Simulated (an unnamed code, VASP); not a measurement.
One calculation of Mg2ZnO3, two programs

```
Mg Zn O
1.0
     2.95880    0.00000    0.00000
    -1.47940    2.56239    0.00000
     0.00000    0.00000    7.21245
Mg Zn O
2 1 3
Direct
  0.33333 0.66667 0.66627
  0.66667 0.33333 0.33373
  0.00000 0.00000 0.00000
  0.33333 0.66667 0.17116
  0.66667 0.33333 0.82884
  0.00000 0.00000 0.50000
```

Alike in both runs: task single point; functional LDA; k mesh 12 × 12 × 4; occupations gaussian, width 0.05 eV; no spin polarisation.

|  | VASP | unnamed code |
| --- | --- | --- |
| version | VASP 6.6.1 | unnamed code |
| potentials or method | VASP PAW LDA potentials, release 64 (Mg_sv, Zn, O), cutoff 600 eV | scalar-relativistic, plane waves, PAW |
| valence electrons in the cell | 50 | 50 |

|  | VASP | unnamed code | unnamed code less VASP |
| --- | --- | --- | --- |
| gap on the k mesh at the Fermi level (eV) | 3.38 | 3.37 | -0.010 |
| least direct gap on the mesh (eV) | 3.47 | 3.46 | -0.010 |
| rms of the force components (eV/Å) | 0.006 | 0.001 | -0.0046 |

LDA's correlation is that of Perdew and Zunger in VASP and of Perdew and Wang (1992) in the unnamed code. Atom by atom the forces differ by 0.005 eV/Å (rms over components).

Noted on VASP's run: the cutoff is short for stress, so the pressure is rough.

A second look at the settings:

There is a fault in the input of the VASP run above. ENCUT = 600 eV leaves little margin over the default cutoff (ENMAX) of the Mg_sv potential. An incomplete basis shows most in the stress, where it acts as a false pressure (Pulay stress), and so also in a relaxed cell. The usual choice for stresses is about 1.3 times the largest ENMAX.

So the calculation was run again with this line in the INCAR, all else as before:

```
ENCUT = 650
```

|  | first run | second run |
| --- | --- | --- |
| pressure (GPa) | 0.73 | 0.45 |
| gap on the k mesh (eV) | 3.38 | 3.38 |

With the change the pressure falls by 0.28 GPa. As far as this setting goes, the second run's values are the better ones. The other settings and the input cell are as before, and weren't tested.

Both runs used VASP 6.6.1, the later one in a build with local bug fixes that don't change this comparison.

Command lines:

- VASP: `mpirun -np 1 vasp_std > vasp.out`
- unnamed code: `dft run input.yaml --threads 1 --pin off --max-ram 2560MiB --backend cpu --events-out ev --progress --plain --runs-dir out`
